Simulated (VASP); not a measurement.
# NaNiO2 (R-3m) in VASP: single point with r2SCAN

Aim: the single point of NaNiO2 with r2SCAN.

All numbers are computed with VASP 6.6.1; they aren't measurements. Logs are shortened: lines on timing, memory, paths and dates and some standing lists are left out, and cuts for length are marked.

## (1) The cell of the first run

The structure is trigonal, space group R-3m (No. 166). The conventional cell has a = 2.833 Å, b = 2.833 Å, c = 15.689 Å, α = 90.00°, β = 90.00°, γ = 120.00°. Within 3.1 Å of Na (site symmetry -3m) lie 6 O at 2.33 Å and 6 Na at 2.83 Å and 6 Ni at 3.08 Å. Within 2.5 Å of Ni (site symmetry -3m) lie 6 O at 1.90 Å. Within 2.6 Å of O (site symmetry 3m) lie 3 Ni at 1.90 Å and 3 Na at 2.33 Å and 3 O at 2.53 Å.

## (2) Single point, r2SCAN

Contents of POSCAR:

```
NaNiO2
1.0
    1.4167265800      2.4538414000      0.0000000000
   -1.4167265800      2.4538414000      0.0000000000
    0.0000000000     -1.6358946100      5.2295675100
Na Ni O
1 1 2
Direct
    0.0000000000      0.0000000000      0.0000000000
    0.5000000000      0.5000000000      0.5000000000
    0.2280000000      0.2280000000      0.6840000000
    0.7720000000      0.7720000000      0.3160000000
```

Contents of INCAR.step1:

```
SYSTEM = NaNiO2
PREC = Accurate
ENCUT = 660
ISMEAR = 1
SIGMA = 0.054
LREAL = .FALSE.
LASPH = .TRUE.
NELM = 120
ISYM = 0
NBANDS = 28
GGA = PE
ALGO = Normal
EDIFF = 1E-5
LWAVE = .TRUE.
LCHARG = .FALSE.
GGA_COMPAT = .FALSE.
```

Contents of INCAR.step2:

```
SYSTEM = NaNiO2
PREC = Accurate
ENCUT = 660
EDIFF = 1E-6
ISMEAR = 1
SIGMA = 0.054
LREAL = .FALSE.
LASPH = .TRUE.
NELM = 120
ALGO = Normal
ISIF = 2
LWAVE = .FALSE.
LCHARG = .FALSE.
METAGGA = R2SCAN
LMIXTAU = .TRUE.
ISYM = 0
NBANDS = 28
ISTART = 1
GGA_COMPAT = .FALSE.
```

Contents of KPOINTS:

```
Automatic mesh
0
G
  10 10 5
  0 0 0
```

Potentials or basis: VASP PAW PBE potentials, release 64 (Na_sv, Ni_sv_GW, O).

Command:

```sh
> cat potpaw_PBE.64/Na_sv/POTCAR potpaw_PBE.64/Ni_sv_GW/POTCAR potpaw_PBE.64/O/POTCAR > POTCAR
> cp INCAR.step1 INCAR
> mpirun -np 1 vasp_std > vasp.out
> cp INCAR.step2 INCAR
> mpirun -np 1 vasp_std > vasp.out
```

OUTCAR:

```text
SYSTEM = NaNiO2
   PREC = Accurate
   ENCUT = 660
   EDIFF = 1E-6
   ISMEAR = 1
   LREAL = .FALSE.
   LASPH = .TRUE.
   NELM = 120
   ISIF = 2
   METAGGA = R2SCAN
   ISYM = 0
   ISTART = 1

 ion  position               nearest neighbor table
   1  0.000  0.000  0.000-
   2  0.500  0.500  0.500-   3 1.90   4 1.90   3 1.90   3 1.90   4 1.90   4 1.90
   3  0.228  0.228  0.684-   2 1.90   2 1.90   2 1.90
   4  0.772  0.772  0.316-   2 1.90   2 1.90   2 1.90

IMPORTANT INFORMATION: All symmetrisations will be switched off!
NOSYMM: (Re-)initialisation of all symmetry stuff for point group C_1.

----------------------------------------------------------------------------------------

                                     Primitive cell

  volume of cell :      36.3604

  direct lattice vectors                    reciprocal lattice vectors
     1.416726580  2.453841400  0.000000000     0.352926251  0.203762150  0.063740147
    -1.416726580  2.453841400  0.000000000    -0.352926251  0.203762150  0.063740147
     0.000000000 -1.635894610  5.229567510     0.000000000  0.000000000  0.191220402

  length of vectors
     2.833452279  2.833452279  5.479464163     0.412478798  0.412478798  0.191220402

  position of ions in fractional coordinates (direct lattice)
     0.000000000  0.000000000  0.000000000
     0.500000000  0.500000000  0.500000000
     0.228000000  0.228000000  0.684000000
     0.772000000  0.772000000  0.316000000

  ion indices of the primitive-cell ions
   primitive index   ion index
                 1           1
                 2           2
                 3           3
                 4           4

----------------------------------------------------------------------------------------

 KPOINTS: Automatic mesh

Automatic generation of k-mesh.
 Grid dimensions read from file:
 generate k-points for:   10   10    5

 Generating k-lattice:

  Cartesian coordinates                     Fractional coordinates (reciprocal lattice)
     0.035292625  0.020376215  0.006374015     0.100000000 -0.000000000  0.000000000
    -0.035292625  0.020376215  0.006374015    -0.000000000  0.100000000  0.000000000
     0.000000000  0.000000000  0.038244080     0.000000000  0.000000000  0.200000000

  Length of vectors
     0.041247880  0.041247880  0.038244080

  Shift w.r.t. Gamma in fractional coordinates (k-lattice)
     0.000000000  0.000000000  0.000000000

 -----------------------------------------------------------------------------
|                                                                             |
|           W    W    AA    RRRRR   N    N  II  N    N   GGGG   !!!           |
|           W    W   A  A   R    R  NN   N  II  NN   N  G    G  !!!           |
|           W    W  A    A  R    R  N N  N  II  N N  N  G       !!!           |
|           W WW W  AAAAAA  RRRRR   N  N N  II  N  N N  G  GGG   !            |
|           WW  WW  A    A  R   R   N   NN  II  N   NN  G    G                |
|           W    W  A    A  R    R  N    N  II  N    N   GGGG   !!!           |
|                                                                             |
|     Your reciprocal lattice and k-lattice belong to different lattice       |
|     classes:                                                                |
|                                                                             |
|        The reciprocal lattice is rhombohedral (trigonal),                   |
|        whereas your k-lattice is base-centered monoclinic.                  |
|                                                                             |
|     Results are often still useful ...                                      |
|                                                                             |
 -----------------------------------------------------------------------------

 WARNING: IBZKPT: internal override: KBLOWUP is changed to .FALSE.
      ... skipping the blow-up phase ...

 Subroutine IBZKPT returns following result:
 ===========================================

 Found    252 irreducible k-points:

 Following reciprocal coordinates:
            Coordinates               Weight
  0.000000  0.000000  0.000000      1.000000
  0.100000  0.000000  0.000000      2.000000
  0.200000  0.000000  0.000000      2.000000
  0.300000  0.000000 -0.000000      2.000000
  0.400000  0.000000 -0.000000      2.000000
  0.500000  0.000000 -0.000000      1.000000
[... 16 lines left out ...]
 -0.400000  0.200000  0.000000      2.000000
 -0.300000  0.200000  0.000000      2.000000
 [... further k-points ...]
   k-points           NKPTS =    252   k-points in BZ     NKDIM =    252   number of bands    NBANDS=     28
   number of dos      NEDOS =    301   number of ions     NIONS =      4
   total plane-waves  NPLWV =  27648
   dimension x,y,z NGX =    24 NGY =   24 NGZ =   48
   dimension x,y,z NGXF=    48 NGYF=   48 NGZF=   96
   ions per type =               1   1   2
   NGX,Y,Z   is equivalent  to a cutoff of  14.08, 14.08, 14.56 a.u.
   NGXF,Y,Z  is equivalent  to a cutoff of  28.16, 28.16, 29.13 a.u.
 SYSTEM =  NaNiO2
   PREC   = accura    normal or accurate (medium, high low for compatibility)
   ISTART =      1    job   : 0-new  1-cont  2-samecut
   ICHARG =      0    charge: 1-file 2-atom 10-const
   ISPIN  =      1    spin polarized calculation?
   LNONCOLLINEAR =      F non collinear calculations
   LSORBIT =      F    spin-orbit coupling
   LASPH  =      T    aspherical Exc in radial PAW
   ENCUT  =  660.0 eV  48.51 Ry    6.96 a.u.   5.94  5.94 11.48*2*pi/ulx,y,z
   NELM   =    120;   NELMIN=  2; NELMDL=  0     # of ELM steps
   EDIFF  = 0.1E-05   stopping-criterion for ELM
   LREAL  =      F    real-space projection
   EDIFFG = 0.1E-04   stopping-criterion for IOM
   NSW    =      0    number of steps for IOM
   IBRION =     -1    ionic relax: 0-MD 1-quasi-New 2-CG
   NFREE  =      0    steps in history (QN), initial steepest desc. (CG)
   ISIF   =      2    stress and relaxation
   ISYM   =      0    0-nonsym 1-usesym 2-fastsym
   POTIM  = 0.5000    time-step for ionic-motion
   TEBEG  =    0.0;   TEEND  =   0.0 temperature during run
   PSTRESS=    0.0 pullay stress
   NELECT =      39.0000    total number of electrons
   NUPDOWN=      -1.0000    fix difference up-down
   EMIN   =  10.00;   EMAX   =-10.00  energy-range for DOS
   EFERMI =   0.00;   METHOD = LEGACY
   ISMEAR =     1;   SIGMA  =   0.05  broadening in eV -4-tet -1-fermi 0-gaus
   EFERMI_NEDOS =   21; number of points for ismear=-14 and -15
   IALGO  =     38    algorithm
   IMIX   =      4    mixing-type and parameters
     AMIX     =   0.40;   BMIX     =  1.00
     AMIX_MAG =   1.60;   BMIX_MAG =  1.00
  volume/ion in A,a.u.               =       9.09        61.34
  Fermi-wavevector in a.u.,A,eV,Ry     =   1.675793  3.166789 38.208980  2.808281
  Thomas-Fermi vector in A             =   2.760349
   LORBIT       =      0    0 simple, 1 ext, 2 COOP (PROOUT), +10 PAW based schemes
   METAGGA = R2SCAN    functional components
   LHFCALC =     F    Hartree Fock is set to
   AEXX    =    0.0000 exact exchange contribution
   IVDW    =     0    specifies the selected vdW correction
   LEPSILON=     F    determine dielectric tensor
   LRPA    =     F    only Hartree local field effects (RPA)
 non-spin polarized calculation
 Methfessel and Paxton  Order N= 1 SIGMA  =   0.05
  energy-cutoff  :      660.00
  volume of cell :       36.36
 maximum number of plane-waves:      1414
   NGX = 11   NGY = 11   NGZ = 23

 number of electron      39.0000002 magnetization

 Free energy of the ion-electron system (eV)
  ---------------------------------------------------
  ext. energy  EPLUGINS =         0.00000000
  ---------------------------------------------------
  free energy    TOTEN  =       -33.37371590 eV

  energy without entropy =      -33.37369731  energy(sigma->0) =      -33.37370970

 E-fermi :   6.5634     XC(G=0): -12.5785

 val. band max:        6.5585617737   @ k =   0.4000   0.4000   0.2000
 cond. band min:       6.5641534260   @ k =   0.3000  -0.3000   0.2000
 fundamental gap:      0.0055916523
 Fermi energy:         6.5633512592

 k-point     1 :       0.0000    0.0000    0.0000
  band No.  band energies     occupation
      1    -102.1179      2.00000
      2     -61.0392      2.00000
      3     -61.0383      2.00000
      4     -61.0139      2.00000
      5     -48.1562      2.00000
      6     -18.6694      2.00000
[... 20 lines left out ...]
     27      24.0459      0.00000
     28      25.2387      0.00000

 k-point     2 :       0.1000    0.0000    0.0000
  band No.  band energies     occupation
      1    -102.1177      2.00000
      2     -61.0429      2.00000
      3     -61.0402      2.00000
      4     -61.0132      2.00000
      5     -48.1522      2.00000
      6     -18.6534      2.00000
[... 20 lines left out ...]
     27      24.4054      0.00000
     28      25.0870      0.00000

 k-point     3 :       0.2000    0.0000    0.0000
  band No.  band energies     occupation
      1    -102.1167      2.00000
      2     -61.0537      2.00000
      3     -61.0427      2.00000
      4     -61.0114      2.00000
      5     -48.1417      2.00000
      6     -18.6152      2.00000
[... 20 lines left out ...]
     27      24.7489      0.00000
     28      25.1605      0.00000

 k-point     4 :       0.3000    0.0000   -0.0000
  band No.  band energies     occupation
      1    -102.1156      2.00000
      2     -61.0675      2.00000
      3     -61.0460      2.00000
      4     -61.0093      2.00000
      5     -48.1287      2.00000
      6     -18.7311      2.00000
[... 578 lines left out ...]
     27      22.0070      0.00000
     28      22.5575      0.00000

 k-point    23 :      -0.4000    0.2000    0.0000
  band No.  band energies     occupation
      1    -102.1143      2.00000
      2     -61.0774      2.00000
      3     -61.0593      2.00000
      4     -61.0066      2.00000
      5     -48.1108      2.00000
      6     -18.8061      2.00000
[... 20 lines left out ...]
     27      21.4125      0.00000
     28      22.4144      0.00000

 k-point    24 :      -0.3000    0.2000    0.0000
  band No.  band energies     occupation
      1    -102.1146      2.00000
      2     -61.0753      2.00000
      3     -61.0572      2.00000
      4     -61.0072      2.00000
      5     -48.1141      2.00000
      6     -18.7923      2.00000
[... 20 lines left out ...]
     27      21.6549      0.00000
     28      21.8349      0.00000

 [... further k-points ...]

------------------------ aborting loop because EDIFF is reached ----------------------------------------

  FORCE on cell =-STRESS in cart. coord.  units (eV):
  Direction    XX          YY          ZZ          XY          YZ          ZX
  --------------------------------------------------------------------------------------
  -------------------------------------------------------------------------------------
  Total        3.8763128      3.8786462      1.4247439      0.0000144     -0.0031375      0.0000219
  in kB      170.8052042    170.9080206     62.7796806      0.0006356     -0.1382492      0.0009668
  external PRESSURE =     134.8309685 kB  Pullay stress =       0.0000000 kB

 VOLUME and BASIS-vectors are now :
 -----------------------------------------------------------------------------
  energy-cutoff  :      660.00
  volume of cell :       36.36
      direct lattice vectors                 reciprocal lattice vectors
     1.416726580  2.453841400  0.000000000     0.352926251  0.203762150  0.063740147
    -1.416726580  2.453841400  0.000000000    -0.352926251  0.203762150  0.063740147
     0.000000000 -1.635894610  5.229567510     0.000000000  0.000000000  0.191220402

 POSITION                                       TOTAL-FORCE (eV/Angst)
 -----------------------------------------------------------------------------------
      0.00000      0.00000      0.00000         0.000002     -0.000038     -0.000068
      0.00000      1.63589      2.61478        -0.000015      0.000059     -0.000041
      0.00000     -0.00000      3.57702         0.000007      0.002766      1.355914
      0.00000      3.27179      1.65254         0.000006     -0.002787     -1.355804
 -----------------------------------------------------------------------------------
    total drift:                               -0.000027      0.000040      0.000038

  FREE ENERGIE OF THE ION-ELECTRON SYSTEM (eV)
  ---------------------------------------------------
  free  energy   TOTEN  =       -33.3737158960 eV

  energy  without entropy=      -33.3736973104  energy(sigma->0) =      -33.37370970
```

Wall time 8.6 min (1 thread of Intel Xeon 6975P-C (Granite Rapids), shared host); peak memory 0.49 GiB.

Results:

| Property | Result |
| --- | --- |
| Free energy | -33.3737 eV |
| Largest force | 1.356 eV/Å |
| Band gap on the k mesh | zero (an odd number of electrons rules out a gap without spin polarisation) |

Forces on the atoms (eV/Å):
```
Na   0.000  0.000  0.000
Ni   0.000  0.000  0.000
O    0.000  0.003  1.356
O    0.000 -0.003 -1.356
```

Levels at points of the mesh, in eV from the Fermi level:
```csv
k point,band 18,band 19,band 20,band 21,band 22,band 23
"(0.00, 0.00, 0.00)",-3.24,-2.32,0.74,0.74,3.33,7.95
"(0.50, 0.00, 0.00)",-2.93,-2.53,0.09,0.62,8.19,8.57
"(0.00, 0.50, 0.00)",-2.93,-2.53,0.09,0.62,8.19,8.57
"(0.50, 0.50, 0.00)",-2.93,-2.57,0.23,0.63,6.89,8.64
```

Caveat: the cutoff is under 1.25 times the usual one of these potentials, so pressure, stress and relaxed cells hold a basis-set (Pulay) error; the PAW data sets were made with another functional, which shifts forces and pressure a little; an odd number of electrons without spin polarisation forces a metal; a magnetic or distorted state may lie lower; the run has no spin polarisation; semilocal functionals often make such compounds metallic where correlation or magnetic order opens a gap, which also shifts bond lengths. Spin polarisation is off, so any magnetic state and its effect on volume and gap are missing.

The «fundamental gap» in VASP's log is the distance between the sampled levels on either side of the Fermi energy, which even a metal has on a finite mesh.

A closer look at the VASP input:

A setting needs another look in the VASP run above. ENCUT = 660 eV leaves little margin over the default cutoff (ENMAX) of the Na_sv potential. An incomplete basis shows most in the stress, where it acts as a false pressure (Pulay stress), and so also in a relaxed cell. The usual choice for stresses is about 1.3 times the largest ENMAX.

So the calculation was run again with this line in the INCAR, all else as before:

```
ENCUT = 840
```

|  | first run | second run |
| --- | --- | --- |
| pressure (GPa) | 13.48 | 17.03 |
| largest force on an atom (eV/Å) | 1.356 | 1.349 |

With the change the pressure rises by 3.55 GPa. As far as this setting goes, the second run's values are the better ones. The other settings and the input cell are as before, and weren't tested.

Both runs used VASP 6.6.1, the later one in a build with local bug fixes that don't change this comparison. The second took 12 min on one core of an Intel Xeon 6975P-C, on a shared host.
